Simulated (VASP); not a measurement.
# GaAs (F-43m) in VASP: notebook, part 3 of 4

VASP 6.6.1.

## 4. G0W0 quasiparticle levels, PBE

The input, POSCAR:

```
GaAs
1.0
    0.0000000000      2.8270000000      2.8270000000
    2.8270000000      0.0000000000      2.8270000000
    2.8270000000      2.8270000000      0.0000000000
Ga As
1 1
Direct
    0.0000000000      0.0000000000      0.0000000000
    0.2500000000      0.2500000000      0.2500000000
```

The input, INCAR.step1:

```
PREC     = Accurate       # precision mode
ENCUT    = 500            # plane-wave cutoff, eV
EDIFF    = 1E-8           # SCF threshold, eV
ISMEAR   = 0              # smearing method
SIGMA    = 0.01           # smearing width, eV
LREAL    = False          # projectors in reciprocal space
LASPH    = True           # aspherical terms in the spheres
NELM     = 100            # most SCF steps
ALGO     = Normal         # electronic algorithm
LWAVE    = True           # write WAVECAR
LCHARG   = False          # write CHGCAR
GGA      = PE             # functional
```

The input, INCAR.step2:

```
PREC     = Accurate       # precision mode
ENCUT    = 500            # plane-wave cutoff, eV
EDIFF    = 1E-8           # SCF threshold, eV
ISMEAR   = 0              # smearing method
SIGMA    = 0.01           # smearing width, eV
LREAL    = False          # projectors in reciprocal space
LASPH    = True           # aspherical terms in the spheres
NELM     = 1              # most SCF steps
ALGO     = Exact          # electronic algorithm
LWAVE    = True           # write WAVECAR
LCHARG   = False          # write CHGCAR
GGA      = PE             # functional
NBANDS   = 883            # bands
LOPTICS  = True           # frequency-dependent dielectric function
ISTART   = 1
```

The input, INCAR.step3:

```
PREC     = Accurate       # precision mode
ENCUT    = 500            # plane-wave cutoff, eV
EDIFF    = 1E-8           # SCF threshold, eV
ISMEAR   = 0              # smearing method
SIGMA    = 0.01           # smearing width, eV
LREAL    = False          # projectors in reciprocal space
LASPH    = True           # aspherical terms in the spheres
ALGO     = EVGW0          # electronic algorithm
LWAVE    = False          # write WAVECAR
LCHARG   = False          # write CHGCAR
GGA      = PE             # functional
NELMGW   = 1            
NBANDS   = 883            # bands
ENCUTGW  = 200            # cutoff of the response function
NOMEGA   = 48             # frequency points
PRECFOCK = Fast         
ISTART   = 1            
NBANDSGW = 17
```

The input, KPOINTS:

```
Automatic mesh
0
Gamma
  2 2 2
```

Potentials or basis: VASP PAW PBE potentials, release 64 (Ga_d_GW, As_GW).

Started as:

```
$ cat potpaw_PBE.64/Ga_d_GW/POTCAR potpaw_PBE.64/As_GW/POTCAR > POTCAR
$ cp INCAR.step1 INCAR
$ mpirun -np 1 vasp_std > vasp.out
$ cp INCAR.step2 INCAR
$ mpirun -np 1 vasp_std > vasp.out
$ cp INCAR.step3 INCAR
$ mpirun -np 1 vasp_std > vasp.out
```

OUTCAR:

```text
PREC = Accurate
   ENCUT = 500
   EDIFF = 1E-8
   ISMEAR = 0
   LREAL = False
   LASPH = True
   GGA = PE
   NELMGW = 1
   ENCUTGW = 200
   PRECFOCK = Fast
   ISTART = 1

 ion  position               nearest neighbor table
   1  0.000  0.000  0.000-   2 2.45   2 2.45   2 2.45   2 2.45
   2  0.250  0.250  0.250-   1 2.45   1 2.45   1 2.45   1 2.45

  LATTYP: Found a face centered cubic cell.
 ALAT       =     5.6540000000

  Lattice vectors:

[... 149 lines left out ...]
   ENCUTGWSOFT         = 160.0    soft cutoff for Coulomb kernel in GW response function in eV
   ENCUTLF             =  -1.0    cutoff for local field effects
   NELMGW              =     1    number of iterations in solving QP/BSE equation
   NELMHF              =     1    number of iterations in the inner HF iteration
   NKREDLFX            =     1    NKREDLFY  =   1   NKREDLFZ  =   1
 non-spin polarized calculation
 Gauss-broadening in eV      SIGMA  =   0.01
  energy-cutoff  :      500.00
  volume of cell :       45.19
 maximum number of plane-waves:      1162
 NGX is ok and might be reduce to    30
  NGX = 16; NGY = 16; NGZ = 16
   NGX = 15   NGY = 15   NGZ = 15
 maximum number of plane-waves:       302

 QP shifts <psi_nk| G(iteration)W_0 |psi_nk>: iteration 1
 for sc-GW calculations column KS-energies equals QP-energies in previous step
 and V_xc(KS)=  KS-energies - (<T + V_ion + V_H > + <T+V_H+V_ion>^1  + <V_x>^1)

 k-point   1 :       0.0000    0.0000    0.0000
  band No.  KS-energies  QP-energies   sigma(KS)   V_xc(KS)     V^pw_x(r,r')   Z            occupation Imag(sigma)

      1     -10.9831     -13.1078     -24.7528     -21.7209     -35.1174       0.7008       2.0000       0.3637
      2     -10.9831     -13.1078     -24.7528     -21.7209     -35.1174       0.7008       2.0000       0.3637
      3     -10.9831     -13.1078     -24.7528     -21.7209     -35.1174       0.7008       2.0000       0.3637
      4     -10.9140     -13.0441     -24.8472     -21.8066     -35.1690       0.7006       2.0000       0.3372
      5     -10.9140     -13.0441     -24.8472     -21.8066     -35.1690       0.7006       2.0000       0.3372
      6      -8.5475      -9.1321     -11.9619     -11.1117     -17.9481       0.6876       2.0000       1.0152
[... 38 lines left out ...]
      3     -10.9356     -13.0811     -24.8646     -21.8217     -35.2430       0.7051       2.0000       0.3549
      4     -10.9356     -13.0811     -24.8646     -21.8217     -35.2430       0.7051       2.0000       0.3549
      5     -10.9016     -13.0471     -24.8714     -21.8327     -35.1994       0.7060       2.0000       0.3331
      6      -5.9534      -6.7096     -13.3118     -12.3012     -18.3976       0.7483       2.0000       0.7804
[... 9 lines left out ...]
     16      17.4167      17.2249      -9.7516      -9.5061      -3.5826       0.7813       0.0000      -0.3984
     17      17.4407      17.1884     -10.1584      -9.8461      -4.2570       0.8080       0.0000      -0.4116
```

OUTCAR.step1:

```text
PREC = Accurate
   ENCUT = 500
   EDIFF = 1E-8
   ISMEAR = 0
   LREAL = False
[... 246 lines left out ...]
      0.00000      0.00000      0.00000        -0.000000     -0.000000     -0.000000
      1.41350      1.41350      1.41350         0.000000      0.000000      0.000000
 -----------------------------------------------------------------------------------
    total drift:                                0.000002      0.000002      0.000002

  FREE ENERGIE OF THE ION-ELECTRON SYSTEM (eV)
  ---------------------------------------------------
  free  energy   TOTEN  =        -5.8086257331 eV

  energy  without entropy=       -5.8086257331  energy(sigma->0) =       -5.80862573
```

OUTCAR.step2:

```text
PREC = Accurate
   ENCUT = 500
   EDIFF = 1E-8
   ISMEAR = 0
   LREAL = False
[... 604 lines left out ...]
     0.00000  -655.56052  -655.56052  -655.56052     0.00000     0.00000    -0.00000
     5.06491   -17.11646   -17.11646   -17.11646     0.00000     0.00000    -0.00000
    10.12982    -6.58869    -6.58869    -6.58869     0.00000    -0.00000    -0.00000
    15.19473    -2.30640    -2.30640    -2.30640    -0.00000    -0.00000    -0.00000
    20.25964    -1.09397    -1.09397    -1.09397    -0.00000    -0.00000     0.00000
    25.32454    -0.10028    -0.10028    -0.10028     0.00000    -0.00000     0.00000
[... 92 lines left out ...]
   496.36107     0.99596     0.99596     0.99596    -0.00000    -0.00000     0.00000
   501.42597     0.99604     0.99604     0.99604    -0.00000    -0.00000     0.00000
```

It took 3.1 min on 1 thread of Intel Xeon 8259CL, shared host; peak memory 0.4 GiB.

What came out:

| Quantity | Value |
| --- | --- |
| Quasiparticle gap | 1.46 eV |
| Least direct quasiparticle gap | 1.46 eV |
| Band gap of the starting levels on the mesh | 0.44 eV |
| Least direct gap of the starting levels on the mesh | 0.44 eV |

Caveat: the k points lie up to 0.96 Å⁻¹ apart; screening cutoff and mesh are small and nothing is extrapolated, so the quasiparticle values aren't converged.

## 5. G0W0 quasiparticle levels, PBE

POSCAR is that of step 4.

The input, INCAR.step1:

```
  ALGO = Normal
  EDIFF = 1E-8
  ENCUT = 500
  GGA = PE
  ISMEAR = 0
  LASPH = T
  LCHARG = F
  LREAL = F
  LWAVE = T
  NELM = 80
  PREC = Accurate
  SIGMA = 0.01
```

The input, INCAR.step2:

```
  ALGO = Exact
  EDIFF = 1E-8
  ENCUT = 500
  GGA = PE
  ISMEAR = 0
  ISTART = 1
  LASPH = T
  LCHARG = F
  LOPTICS = T
  LREAL = F
  LWAVE = T
  NBANDS = 82
  NELM = 1
  PREC = Accurate
  SIGMA = 0.01
```

The input, INCAR.step3:

```
  ALGO = EVGW0
  EDIFF = 1E-8
  ENCUT = 500
  ENCUTGW = 100.0
  GGA = PE
  ISMEAR = 0
  ISTART = 1
  LASPH = T
  LCHARG = F
  LREAL = F
  LWAVE = F
  NBANDS = 82
  NBANDSGW = 17
  NELMGW = 1
  NOMEGA = 48
  PREC = Accurate
  PRECFOCK = Fast
  SIGMA = 0.01
```

The input, KPOINTS:

```
k-points
0
Gamma
  2 2 2
```

Potentials or basis: VASP PAW PBE potentials, release 64 (Ga_d_GW, As_GW).

Started as:

```
$ cat potpaw_PBE.64/Ga_d_GW/POTCAR potpaw_PBE.64/As_GW/POTCAR > POTCAR
$ cp INCAR.step1 INCAR
$ mpirun -np 1 vasp_std > vasp.out
$ cp INCAR.step2 INCAR
$ mpirun -np 1 vasp_std > vasp.out
$ cp INCAR.step3 INCAR
$ mpirun -np 1 vasp_std > vasp.out
```

OUTCAR:

```text
EDIFF = 1E-8
   ENCUT = 500
   ENCUTGW = 100.0
   GGA = PE
   ISMEAR = 0
   ISTART = 1
   LASPH = T
   LREAL = F
   NELMGW = 1
   PREC = Accurate
   PRECFOCK = Fast

 ion  position               nearest neighbor table
   1  0.000  0.000  0.000-   2 2.45   2 2.45   2 2.45   2 2.45
   2  0.250  0.250  0.250-   1 2.45   1 2.45   1 2.45   1 2.45

  LATTYP: Found a face centered cubic cell.
 ALAT       =     5.6540000000

  Lattice vectors:

 A1 = (   0.0000000000,   2.8270000000,   2.8270000000)
 A2 = (   2.8270000000,   0.0000000000,   2.8270000000)
 A3 = (   2.8270000000,   2.8270000000,   0.0000000000)

Analysis of symmetry for initial positions (statically):
=====================================================================
 Subroutine PRICEL returns:
 Original cell was already a primitive cell.

 Routine SETGRP: Setting up the symmetry group for a
 face centered cubic supercell.

 Subroutine GETGRP returns: Found 24 space group operations
 (whereof 24 operations were pure point group operations)
 out of a pool of 48 trial point group operations.

The static configuration has the point symmetry T_d .

Analysis of symmetry for dynamics (positions and initial velocities):
=====================================================================
 Subroutine PRICEL returns:
 Original cell was already a primitive cell.

 Routine SETGRP: Setting up the symmetry group for a
 face centered cubic supercell.

 Subroutine GETGRP returns: Found 24 space group operations
[... 73 lines left out ...]
   ISTART =      1    job   : 0-new  1-cont  2-samecut
   ICHARG =      0    charge: 1-file 2-atom 10-const
   ISPIN  =      1    spin polarized calculation?
   LNONCOLLINEAR =      F non collinear calculations
   LSORBIT =      F    spin-orbit coupling
   LASPH  =      T    aspherical Exc in radial PAW
   ENCUT  =  500.0 eV  36.75 Ry    6.06 a.u.   7.29  7.29  7.29*2*pi/ulx,y,z
   NELM   =     60;   NELMIN=  2; NELMDL=  0     # of ELM steps
   EDIFF  = 0.1E-07   stopping-criterion for ELM
   LREAL  =      F    real-space projection
   EDIFFG = 0.1E-06   stopping-criterion for IOM
   NSW    =      0    number of steps for IOM
   IBRION =     -1    ionic relax: 0-MD 1-quasi-New 2-CG
   NFREE  =      0    steps in history (QN), initial steepest desc. (CG)
   ISIF   =      0    stress and relaxation
   ISYM   =      3    0-nonsym 1-usesym 2-fastsym
   POTIM  = 0.5000    time-step for ionic-motion
   TEBEG  =    0.0;   TEEND  =   0.0 temperature during run
   PSTRESS=    0.0 pullay stress
   NELECT =      18.0000    total number of electrons
   NUPDOWN=      -1.0000    fix difference up-down
   EMIN   =  10.00;   EMAX   =-10.00  energy-range for DOS
   EFERMI =   0.00;   METHOD = LEGACY
   ISMEAR =     0;   SIGMA  =   0.01  broadening in eV -4-tet -1-fermi 0-gaus
   EFERMI_NEDOS =   21; number of points for ismear=-14 and -15
   IALGO  =     38    algorithm
   IMIX   =      4    mixing-type and parameters
     AMIX     =   0.40;   BMIX     =  1.00
     AMIX_MAG =   1.60;   BMIX_MAG =  1.00
  volume/ion in A,a.u.               =      22.59       152.47
  Fermi-wavevector in a.u.,A,eV,Ry     =   1.204564  2.276296 19.741704  1.450974
  Thomas-Fermi vector in A             =   2.340285
   LORBIT       =      0    0 simple, 1 ext, 2 COOP (PROOUT), +10 PAW based schemes
   GGA     = PE    functional components
   LHFCALC =     T    Hartree Fock is set to
   PRECFOCK=fast      Normal, Fast or Accurate (Low or Medium for compatibility)
   ENCUT4O =  -1.0   cutoff for four orbital integrals eV
   NKREDX  =     1    reduce k-point grid by
   NKREDY  =     1    reduce k-point grid by
   NKREDZ  =     1    reduce k-point grid by
   AEXX    =    1.0000 exact exchange contribution
   HFSCREEN=    0.0000 screening length (either q_TF or 0.3 A-1)
   HFSCREENC=   0.0000 screening length for correlation (either q_TF or 0.3 A-1)
   ENCUTFOCK=  -1.0 apply spherical cutoff to Coloumb kernel
   IVDW    =     0    specifies the selected vdW correction
   LEPSILON=     F    determine dielectric tensor
   LRPA    =     F    only Hartree local field effects (RPA)
   LRPAFORCE           =     F    calculate RPA forces
   ENCUTGW             = 100.0    cutoff for response function in eV
   ENCUTGWSOFT         =  80.0    soft cutoff for Coulomb kernel in GW response function in eV
   ENCUTLF             =  -1.0    cutoff for local field effects
   NELMGW              =     1    number of iterations in solving QP/BSE equation
   NELMHF              =     1    number of iterations in the inner HF iteration
   NKREDLFX            =     1    NKREDLFY  =   1   NKREDLFZ  =   1
 non-spin polarized calculation
 Gauss-broadening in eV      SIGMA  =   0.01
  energy-cutoff  :      500.00
  volume of cell :       45.19
 maximum number of plane-waves:      1162
 NGX is ok and might be reduce to    30
  NGX = 16; NGY = 16; NGZ = 16
   NGX = 15   NGY = 15   NGZ = 15
 maximum number of plane-waves:       113
 NGX is ok and might be reduce to    14

 QP shifts <psi_nk| G(iteration)W_0 |psi_nk>: iteration 1
 for sc-GW calculations column KS-energies equals QP-energies in previous step
 and V_xc(KS)=  KS-energies - (<T + V_ion + V_H > + <T+V_H+V_ion>^1  + <V_x>^1)

 k-point   1 :       0.0000    0.0000    0.0000
  band No.  KS-energies  QP-energies   sigma(KS)   V_xc(KS)     V^pw_x(r,r')   Z            occupation Imag(sigma)

      1     -10.9831     -13.6591     -25.5054     -21.7209     -35.1174       0.7071       2.0000       0.3309
      2     -10.9831     -13.6591     -25.5054     -21.7209     -35.1174       0.7071       2.0000       0.3309
      3     -10.9831     -13.6591     -25.5054     -21.7209     -35.1174       0.7071       2.0000       0.3309
      4     -10.9140     -13.5955     -25.5961     -21.8066     -35.1690       0.7076       2.0000       0.3027
      5     -10.9140     -13.5955     -25.5961     -21.8066     -35.1690       0.7076       2.0000       0.3027
      6      -8.5475      -8.8699     -11.5837     -11.1117     -17.9481       0.6831       2.0000       1.0348
[... 38 lines left out ...]
      3     -10.9356     -13.6421     -25.6243     -21.8217     -35.2430       0.7118       2.0000       0.3231
      4     -10.9356     -13.6421     -25.6243     -21.8217     -35.2430       0.7118       2.0000       0.3231
      5     -10.9016     -13.6002     -25.6221     -21.8327     -35.1994       0.7121       2.0000       0.3002
      6      -5.9534      -6.4354     -12.9469     -12.3012     -18.3976       0.7466       2.0000       0.7678
[... 9 lines left out ...]
     16      17.4167      17.4737      -9.4339      -9.5061      -3.5826       0.7895       0.0000      -0.4175
     17      17.4407      17.4336      -9.8549      -9.8461      -4.2570       0.8124       0.0000      -0.4264
```

OUTCAR.step1:

```text
EDIFF = 1E-8
   ENCUT = 500
   GGA = PE
   ISMEAR = 0
   LASPH = T
[... 245 lines left out ...]
 -----------------------------------------------------------------------------------
      0.00000      0.00000      0.00000        -0.000000     -0.000000     -0.000000
      1.41350      1.41350      1.41350         0.000000      0.000000      0.000000
 -----------------------------------------------------------------------------------
    total drift:                                0.000002      0.000002      0.000002

  FREE ENERGIE OF THE ION-ELECTRON SYSTEM (eV)
  ---------------------------------------------------
  free  energy   TOTEN  =        -5.8086257331 eV

  energy  without entropy=       -5.8086257331  energy(sigma->0) =       -5.80862573
```

It took 48 s on 1 thread of Intel Xeon 8259CL, shared host; peak memory 0.28 GiB.

What came out:

- Quasiparticle gap: 1.43 eV
- Least direct quasiparticle gap: 1.46 eV
- Band gap of the starting levels on the mesh: 0.44 eV
- Least direct gap of the starting levels on the mesh: 0.44 eV

Caveat: the k points lie up to 0.96 Å⁻¹ apart; screening cutoff and mesh are small and nothing is extrapolated, so the quasiparticle values aren't converged.

(Part 3 of 4 ends here.)

Checking the settings:

The output of the VASP runs behind these results holds a warning:

```
Automatic setting of frequency mesh for GW failed. Frequency mesh
properly not suitable for determining QP energies. Consider
increasing number of kpoints.
```

The frequency grid is too coarse. The warning speaks of k-points, but it appears when OMEGAMAX/NOMEGA is more than about half the Kohn–Sham gap, and a denser frequency grid ends it on the same k mesh.

Each run in the table below was done again with the change shown and all else as before, and then once more to test whether that is enough. The warning no longer appears.

| run | change | quantity | first run | second run | third run |
| --- | --- | --- | --- | --- | --- |
| step 4: GaAs, PBE, 2×2×2 mesh, NBANDS 883, ENCUTGW 200 | NOMEGA 48 → 160, OMEGAMAX default → 30, then NOMEGA 256 | quasiparticle gap (eV) | 1.46 | 1.40 | 1.53 |
| step 5: GaAs, PBE, 2×2×2 mesh, NBANDS 82, ENCUTGW 100 | NOMEGA 48 → 160, OMEGAMAX default → 30, then NOMEGA 256 | quasiparticle gap (eV) | 1.43 | 1.42 | 1.41 |

The first change moves the values by up to 0.06 eV, and the next by up to 0.13 eV, which is a guide to the uncertainty that this setting still leaves. The k mesh, the bands and the response cutoff are unchanged, so this says nothing about their convergence.

All runs used VASP 6.6.1, the later ones in a build with local bug fixes that don't change this comparison. The second runs took 18 s to 148 s each on one core of an Intel Xeon, on a shared host.
